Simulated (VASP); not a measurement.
# Mg3NbO2 (P-6m2) in VASP: a series of runs

Mg3NbO2 is run at these levels: PBE; tasks: single point, relaxation of cell and atoms.

All numbers are computed with VASP 6.6.1; they aren't measurements. Logs are shortened: lines on timing, memory, paths and dates and some standing lists are left out, and cuts for length are marked.

## Step 1: The cell of the first run

Symmetry: P-6m2, No. 187, hexagonal system. The conventional cell has a = 6.359 Å, b = 6.359 Å, c = 4.029 Å, α = 90.00°, β = 90.00°, γ = 120.00°. Mg (site symmetry mm2) has 1 O at 2.07 Å within 2.7 Å. Nb (site symmetry -6m2) has 2 O at 2.01 Å within 2.7 Å. Within 2.7 Å of O (site symmetry -6m2) lie 2 Nb at 2.01 Å and 3 Mg at 2.07 Å. O (site symmetry -6m2) has 3 Nb at 3.67 Å and 12 Mg at 3.77 Å and 8 O at 4.03 to 4.19 Å within 4.8 Å.

## Step 2: Single point, PBE

The input, INCAR:

```
ALGO = Normal ; EDIFF = 1E-6
ENCUT = 520 ; GGA = PE
ISIF = 2 ; ISMEAR = 0
LASPH = True ; LCHARG = True
LELF = True ; LREAL = False
LVHAR = True ; LWAVE = False
NBANDS = 24 ; NELM = 60
PREC = Accurate ; SIGMA = 0.1
```

The input, KPOINTS:

```
k-points
0
Gamma
  6 6 10
```

The input, POSCAR:

```
Mg3NbO2
1.0
    6.3587424133      0.0000000000      0.0000000000
   -3.1793712067      5.5068324661      0.0000000000
    0.0000000000      0.0000000000      4.0292087163
Mg Nb O
3 1 2
Direct
    0.5214891910      0.4785108090      0.5000000000
    0.5214891910      0.0429783821      0.5000000000
    0.9570216179      0.4785108090      0.5000000000
    0.3333333333      0.6666666667      0.0000000000
    0.3333333333      0.6666666667      0.5000000000
    0.0000000000      0.0000000000      0.0000000000
```

Potentials or basis: VASP PAW PBE potentials, release 64 (Mg, Nb_sv, O).

Started as:

```bash
$ cat potpaw_PBE.64/Mg/POTCAR potpaw_PBE.64/Nb_sv/POTCAR potpaw_PBE.64/O/POTCAR > POTCAR
$ mpirun -np 1 vasp_std > vasp.out
```

OUTCAR:

```text
EDIFF = 1E-6
   ENCUT = 520
   GGA = PE
   ISIF = 2
   ISMEAR = 0
   LASPH = True
   LREAL = False
   NELM = 60
   PREC = Accurate

 ion  position               nearest neighbor table
   1  0.521  0.479  0.500-   5 2.07   3 2.77   2 2.77   4 2.89   4 2.89   3 3.59   2 3.59
   2  0.521  0.043  0.500-   5 2.07   3 2.77   1 2.77   4 2.89   4 2.89   3 3.59   1 3.59
   3  0.957  0.479  0.500-   5 2.07   1 2.77   2 2.77   4 2.89   4 2.89   1 3.59   2 3.59
   4  0.333  0.667  0.000-   5 2.01   5 2.01   3 2.89   3 2.89   1 2.89   1 2.89   2 2.89   2 2.89

   5  0.333  0.667  0.500-   4 2.01   4 2.01   3 2.07   1 2.07   2 2.07
   6  0.000  0.000  0.000-

  LATTYP: Found a hexagonal cell.
 ALAT       =     6.3587424133
 C/A-ratio  =     0.6336486768

  Lattice vectors:

 A1 = (   6.3587424133,   0.0000000000,   0.0000000000)
 A2 = (  -3.1793712067,   5.5068324661,   0.0000000000)
 A3 = (   0.0000000000,   0.0000000000,   4.0292087163)

Analysis of symmetry for initial positions (statically):
=====================================================================
 Subroutine PRICEL returns:
 Original cell was already a primitive cell.

 Routine SETGRP: Setting up the symmetry group for a
 hexagonal supercell.

 Subroutine GETGRP returns: Found 12 space group operations
 (whereof 12 operations were pure point group operations)
 out of a pool of 24 trial point group operations.

The static configuration has the point symmetry D_3h.

Analysis of symmetry for dynamics (positions and initial velocities):
=====================================================================
 Subroutine PRICEL returns:
 Original cell was already a primitive cell.

 Routine SETGRP: Setting up the symmetry group for a
 hexagonal supercell.

 Subroutine GETGRP returns: Found 12 space group operations
 (whereof 12 operations were pure point group operations)
 out of a pool of 24 trial point group operations.

The dynamic configuration has the point symmetry D_3h.

 Subroutine INISYM returns: Found 12 space group operations
 (whereof 12 operations are pure point group operations),
 and found     1 'primitive' translations

----------------------------------------------------------------------------------------

                                     Primitive cell

[... 98 lines left out ...]
   EDIFF  = 0.1E-05   stopping-criterion for ELM
   LREAL  =      F    real-space projection
   EDIFFG = 0.1E-04   stopping-criterion for IOM
   NSW    =      0    number of steps for IOM
   IBRION =     -1    ionic relax: 0-MD 1-quasi-New 2-CG
   NFREE  =      0    steps in history (QN), initial steepest desc. (CG)
   ISIF   =      2    stress and relaxation
   ISYM   =      2    0-nonsym 1-usesym 2-fastsym
   POTIM  = 0.5000    time-step for ionic-motion
   TEBEG  =    0.0;   TEEND  =   0.0 temperature during run
   PSTRESS=    0.0 pullay stress
   NELECT =      31.0000    total number of electrons
   NUPDOWN=      -1.0000    fix difference up-down
   EMIN   =  10.00;   EMAX   =-10.00  energy-range for DOS
   EFERMI =   0.00;   METHOD = LEGACY
   ISMEAR =     0;   SIGMA  =   0.10  broadening in eV -4-tet -1-fermi 0-gaus
   EFERMI_NEDOS =   21; number of points for ismear=-14 and -15
   IALGO  =     38    algorithm
   IMIX   =      4    mixing-type and parameters
     AMIX     =   0.40;   BMIX     =  1.00
     AMIX_MAG =   1.60;   BMIX_MAG =  1.00
  volume/ion in A,a.u.               =      23.51       158.69
  Fermi-wavevector in a.u.,A,eV,Ry     =   0.987865  1.866795 13.277627  0.975878
  Thomas-Fermi vector in A             =   2.119350
   LORBIT       =      0    0 simple, 1 ext, 2 COOP (PROOUT), +10 PAW based schemes
   GGA     = PE    functional components
   LHFCALC =     F    Hartree Fock is set to
   AEXX    =    0.0000 exact exchange contribution
   IVDW    =     0    specifies the selected vdW correction
   LEPSILON=     F    determine dielectric tensor
   LRPA    =     F    only Hartree local field effects (RPA)
 non-spin polarized calculation
 Gauss-broadening in eV      SIGMA  =   0.10
  energy-cutoff  :      520.00
  volume of cell :      141.09
 maximum number of plane-waves:      3846
 NGX is ok and might be reduce to    48
   NGX = 23   NGY = 23   NGZ = 15

 number of electron      30.9999986 magnetization

 Free energy of the ion-electron system (eV)
  ---------------------------------------------------
  ext. energy  EPLUGINS =         0.00000000
  ---------------------------------------------------
  free energy    TOTEN  =       -22.60334056 eV

  energy without entropy =      -22.55756726  energy(sigma->0) =      -22.58045391

 E-fermi :   1.7222     XC(G=0):  -8.1490

 val. band max:        1.7216900234   @ k =   0.5000   0.0000   0.0000
 cond. band min:       1.7265621429   @ k =   0.3333   0.1667   0.4000
 fundamental gap:      0.0048721195
 Fermi energy:         1.7222096077

 k-point     1 :       0.0000    0.0000    0.0000
  band No.  band energies     occupation
      1     -53.4049      2.00000
      2     -29.9361      2.00000
      3     -29.4026      2.00000
      4     -29.4026      2.00000
      5     -19.7590      2.00000
      6     -13.4238      2.00000
[... 637 lines left out ...]
     23       5.4927      0.00000
     24       6.5571      0.00000

 [... further k-points ...]

------------------------ aborting loop because EDIFF is reached ----------------------------------------

  FORCE on cell =-STRESS in cart. coord.  units (eV):
  Direction    XX          YY          ZZ          XY          YZ          ZX
  --------------------------------------------------------------------------------------
  -------------------------------------------------------------------------------------
  Total       -0.1314563     -0.1314563     -0.1640655      0.0000000      0.0000000     -0.0000000
  in kB       -1.4927910     -1.4927910     -1.8630950      0.0000000      0.0000000     -0.0000000
  external PRESSURE =      -1.6162256 kB  Pullay stress =       0.0000000 kB

 VOLUME and BASIS-vectors are now :
 -----------------------------------------------------------------------------
  energy-cutoff  :      520.00
  volume of cell :      141.09
      direct lattice vectors                 reciprocal lattice vectors
     6.358742413  0.000000000  0.000000000     0.157263801  0.090796298  0.000000000
    -3.179371207  5.506832466  0.000000000     0.000000000  0.181592595  0.000000000
     0.000000000  0.000000000  4.029208716     0.000000000  0.000000000  0.248187689

 POSITION                                       TOTAL-FORCE (eV/Angst)
 -----------------------------------------------------------------------------------
      1.79465      2.63508      2.01460        -0.009007      0.005200      0.000000
      3.17937      0.23667      2.01460         0.000000     -0.010400     -0.000000
      4.56409      2.63508      2.01460         0.009007      0.005200      0.000000
     -0.00000      3.67122      0.00000         0.000000      0.000000     -0.000000
     -0.00000      3.67122      2.01460         0.000000      0.000000     -0.000000
      0.00000      0.00000      0.00000        -0.000000      0.000000     -0.000000
 -----------------------------------------------------------------------------------
    total drift:                                0.000001     -0.000001     -0.000000

  FREE ENERGIE OF THE ION-ELECTRON SYSTEM (eV)
  ---------------------------------------------------
  free  energy   TOTEN  =       -22.6033405561 eV

  energy  without entropy=      -22.5575672560  energy(sigma->0) =      -22.58045391
```

Run time: 3.1 min. Hardware: 1 thread of Intel Xeon Platinum 8559C (Emerald Rapids), shared host; peak memory 0.34 GiB.

What came out:

```
Free energy   : -22.6033 eV
Pressure      : -0.2 GPa
Largest force : 0.010 eV/Å
```

Forces on the atoms (eV/Å):
```
Mg  -0.009  0.005  0.000
Mg   0.000 -0.010  0.000
Mg   0.009  0.005  0.000
Nb   0.000  0.000  0.000
O    0.000  0.000  0.000
O    0.000  0.000  0.000
```

Caveat: an odd number of electrons without spin polarisation forces a metal; a magnetic or distorted state may lie lower.

## Step 3: Relaxation of cell and atoms, PBE

This run uses another cell than the first one, of 13.67 Å³/atom, 0.581 times its volume.

The input, INCAR:

```
ALGO = Normal ; EDIFF = 1E-6
EDIFFG = -0.04 ; ENCUT = 600
GGA = PE ; IBRION = 2
ISIF = 3 ; ISMEAR = 0
LASPH = True ; LCHARG = False
LREAL = False ; LWAVE = False
NELM = 100 ; NSW = 90
PREC = Accurate ; SIGMA = 0.1
```

The input, KPOINTS:

```
k-points
0
Gamma
  6 6 4
```

The input, POSCAR:

```
Mg3NbO2
1.0
    4.7412716900      0.0000000000      0.0000000000
   -2.3706358500      4.1060617300      0.0000000000
    0.0000000000      0.0000000000      4.2129304000
Mg Nb O
3 1 2
Direct
    0.5197700900      0.4802299100      0.5000000000
    0.5197700900      0.0395401900      0.5000000000
    0.9604598100      0.4802299100      0.5000000000
    0.3333333300      0.6666666700      0.0000000000
    0.3333333300      0.6666666700      0.5000000000
    0.0000000000      0.0000000000      0.0000000000
```

Potentials or basis: VASP PAW PBE potentials, release 64 (Mg, Nb_sv, O).

Started as:

```bash
$ cat potpaw_PBE.64/Mg/POTCAR potpaw_PBE.64/Nb_sv/POTCAR potpaw_PBE.64/O/POTCAR > POTCAR
$ mpirun -np 1 vasp_std > vasp.out
```

OUTCAR:

```text
EDIFF = 1E-6
   EDIFFG = -0.04
   ENCUT = 600
   GGA = PE
   IBRION = 2
   ISIF = 3
   ISMEAR = 0
   LASPH = True
   LREAL = False
   NELM = 100
   NSW = 90
   PREC = Accurate

 ion  position               nearest neighbor table
   1  0.520  0.480  0.500-   5 1.53   3 2.09   2 2.09   4 2.60   4 2.60   3 2.65   2 2.65
   2  0.520  0.040  0.500-   5 1.53   3 2.09   1 2.09   4 2.60   4 2.60   3 2.65   1 2.65
   3  0.960  0.480  0.500-   5 1.53   2 2.09   1 2.09   4 2.60   4 2.60   2 2.65   1 2.65
   4  0.333  0.667  0.000-   5 2.11   5 2.11   3 2.60   3 2.60   2 2.60   2 2.60   1 2.60   1 2.60

   5  0.333  0.667  0.500-   3 1.53   2 1.53   1 1.53   4 2.11   4 2.11
   6  0.000  0.000  0.000-

  LATTYP: Found a hexagonal cell.
 ALAT       =     4.7412716900
 C/A-ratio  =     0.8885654895

  Lattice vectors:

 A1 = (   4.7412716900,   0.0000000000,   0.0000000000)
 A2 = (  -2.3706358500,   4.1060617300,   0.0000000000)
 A3 = (   0.0000000000,   0.0000000000,   4.2129304000)

Analysis of symmetry for initial positions (statically):
=====================================================================
 Subroutine PRICEL returns:
 Original cell was already a primitive cell.

 Routine SETGRP: Setting up the symmetry group for a
 hexagonal supercell.

 Subroutine GETGRP returns: Found 12 space group operations
 (whereof 12 operations were pure point group operations)
 out of a pool of 24 trial point group operations.

The static configuration has the point symmetry D_3h.

Analysis of symmetry for dynamics (positions and initial velocities):
=====================================================================
 Subroutine PRICEL returns:
 Original cell was already a primitive cell.

 Routine SETGRP: Setting up the symmetry group for a
 hexagonal supercell.

 Subroutine GETGRP returns: Found 12 space group operations
 (whereof 12 operations were pure point group operations)
 out of a pool of 24 trial point group operations.

The dynamic configuration has the point symmetry D_3h.

 Subroutine INISYM returns: Found 12 space group operations
 (whereof 12 operations are pure point group operations),
 and found     1 'primitive' translations

----------------------------------------------------------------------------------------

                                     Primitive cell

  volume of cell :      82.0171
[... 116 lines left out ...]
  Thomas-Fermi vector in A             =   2.319891
   LORBIT       =      0    0 simple, 1 ext, 2 COOP (PROOUT), +10 PAW based schemes
   GGA     = PE    functional components
   LHFCALC =     F    Hartree Fock is set to
   AEXX    =    0.0000 exact exchange contribution
   IVDW    =     0    specifies the selected vdW correction
   LEPSILON=     F    determine dielectric tensor
   LRPA    =     F    only Hartree local field effects (RPA)
 conjugate gradient relaxation of ions
 non-spin polarized calculation
 Gauss-broadening in eV      SIGMA  =   0.10
  energy-cutoff  :      600.00
  volume of cell :       82.02
 maximum number of plane-waves:      2777
 NGX is ok and might be reduce to    40
   NGX = 19   NGY = 19   NGZ = 17

--------------------------------------- Ionic step        1  -------------------------------------------

 number of electron      31.0000005 magnetization

 Free energy of the ion-electron system (eV)
  ---------------------------------------------------
  ext. energy  EPLUGINS =         0.00000000
  ---------------------------------------------------
  free energy    TOTEN  =       -13.03678205 eV

  energy without entropy =      -13.02914162  energy(sigma->0) =      -13.03296183

 E-fermi :   6.2119     XC(G=0): -10.3376

 val. band max:        6.1774379472   @ k =   0.1667   0.1667   0.5000
 cond. band min:       6.2692169535   @ k =   0.5000   0.0000   0.0000
 fundamental gap:      0.0917790063
 Fermi energy:         6.2118659327

 k-point     1 :       0.0000    0.0000    0.0000
  band No.  band energies     occupation
      1     -49.1087      2.00000
      2     -25.4983      2.00000
      3     -25.2548      2.00000
      4     -25.2548      2.00000
      5     -16.8143      2.00000
      6     -11.1234      2.00000
[... 564 lines left out ...]
  FREE ENERGIE OF THE ION-ELECTRON SYSTEM (eV)
  ---------------------------------------------------
  free  energy   TOTEN  =       -18.4384949319 eV

  energy  without entropy=      -18.3927081096  energy(sigma->0) =      -18.41560152

[... ionic steps 4 to 11 ...]

--------------------------------------- Ionic step       12  -------------------------------------------

 number of electron      30.9999994 magnetization

------------------------ aborting loop because EDIFF is reached ----------------------------------------
[... 75 lines left out ...]
--------------------------------------- Ionic step       14  -------------------------------------------

 number of electron      30.9999992 magnetization

 Free energy of the ion-electron system (eV)
  ---------------------------------------------------
  ext. energy  EPLUGINS =         0.00000000
  ---------------------------------------------------
  free energy    TOTEN  =       -22.33405634 eV

  energy without entropy =      -22.29951580  energy(sigma->0) =      -22.31678607

 E-fermi :   2.1169     XC(G=0):  -8.3643

 val. band max:        2.1045604600   @ k =   0.5000   0.0000   0.0000
 cond. band min:       2.1238978080   @ k =   0.3333   0.3333   0.2500
 fundamental gap:      0.0193373481
 Fermi energy:         2.1169069012

 k-point     1 :       0.0000    0.0000    0.0000
  band No.  band energies     occupation
      1     -53.0882      2.00000
      2     -29.7215      2.00000
      3     -29.0553      2.00000
      4     -29.0553      2.00000
      5     -19.7381      2.00000
      6     -13.1725      2.00000
[... 484 lines left out ...]
  FREE ENERGIE OF THE ION-ELECTRON SYSTEM (eV)
  ---------------------------------------------------
  free  energy   TOTEN  =       -22.3340563437 eV

  energy  without entropy=      -22.2995157977  energy(sigma->0) =      -22.31678607

 reached required accuracy - stopping structural energy minimisation
```

Wall time 12 min (1 thread of Intel Xeon Platinum 8559C (Emerald Rapids), shared host); peak memory 0.26 GiB.

What came out:

| Property | Result |
| --- | --- |
| Free energy | -22.3341 eV |
| Relaxed volume | 22.20 Å³/atom |
| Relaxed cell | a = 6.179 Å, b = 6.179 Å, c = 4.027 Å, α = 90.00°, β = 90.00°, γ = 120.00° |
| Space group after relaxing (to 0.05 Å) | P-6m2 (No. 187) |
| Energy gained by relaxing | 1549.5 meV/atom |
| Ionic steps | 14 |
| Pressure after relaxing | 0.0 GPa |
| Largest force after relaxing | 0.026 eV/Å |

Forces on the atoms (eV/Å):
```
Mg  -0.022  0.013  0.000
Mg   0.000 -0.026  0.000
Mg   0.022  0.013  0.000
Nb   0.000  0.000  0.000
O    0.000  0.000  0.000
O    0.000  0.000  0.000
```

The path:
```tsv
step	energy change (eV)	largest force (eV/Å)	pressure (GPa)	volume (Å³)
1	0.0000	6.2884	68.97	82.02
2	-2.0918	9.8466	-5.53	171.30
3	-5.4017	9.4400	9.93	114.82
4	-7.7351	0.8806	-9.37	170.28
5	-8.8856	0.4742	-4.85	144.56
6	-8.8957	0.6233	-4.50	143.16
7	-8.8978	0.7788	-4.14	141.80
8	-9.1694	0.2520	0.78	130.46
9	-9.1699	0.2939	1.00	130.06
10	-9.2446	0.2255	0.94	130.53
11	-9.2870	0.1321	1.28	131.10
12	-9.2883	0.1450	1.19	131.03
13	-9.2952	0.1053	-0.51	134.23
14	-9.2973	0.0259	0.03	133.18
```

Final structure:
```yaml
crystal:
  lattice:
    - [6.17944, 0.00000, 0.00000]
    - [-3.08972, 5.35155, 0.00000]
    - [0.00000, 0.00000, 4.02713]
  atoms:
    - { symbol: Mg, position: [0.52232, 0.47768, 0.50000] }
    - { symbol: Mg, position: [0.52232, 0.04463, 0.50000] }
    - { symbol: Mg, position: [0.95537, 0.47768, 0.50000] }
    - { symbol: Nb, position: [0.33333, 0.66667, 0.00000] }
    - { symbol: O, position: [0.33333, 0.66667, 0.50000] }
    - { symbol: O, position: [0.00000, 0.00000, 0.00000] }
```

Levels at points of the mesh, in eV from the Fermi level:
```tsv
k point	band 11	band 12	band 13	band 14	band 15	band 16	band 17	band 18	band 19
(0.00, 0.00, 0.00)	-1.71	-1.71	-0.57	-0.57	-0.44	-0.13	-0.13	0.23	2.14
(0.50, 0.00, 0.00)	-2.16	-1.42	-0.77	-0.58	-0.45	-0.41	-0.26	-0.01	1.65
(0.00, 0.00, 0.50)	-1.75	-1.20	-1.20	-0.69	0.21	0.21	1.48	1.48	2.07
(0.50, 0.00, 0.50)	-1.91	-1.31	-1.07	-0.53	0.06	0.15	1.10	1.11	1.22
```

Caveat: the k points lie up to 0.39 Å⁻¹ apart in the final cell; the volume moved by over 15 % at a fixed basis, so the end points are rough; an odd number of electrons without spin polarisation forces a metal; a magnetic or distorted state may lie lower.

(Continued in part 2 of 2.)
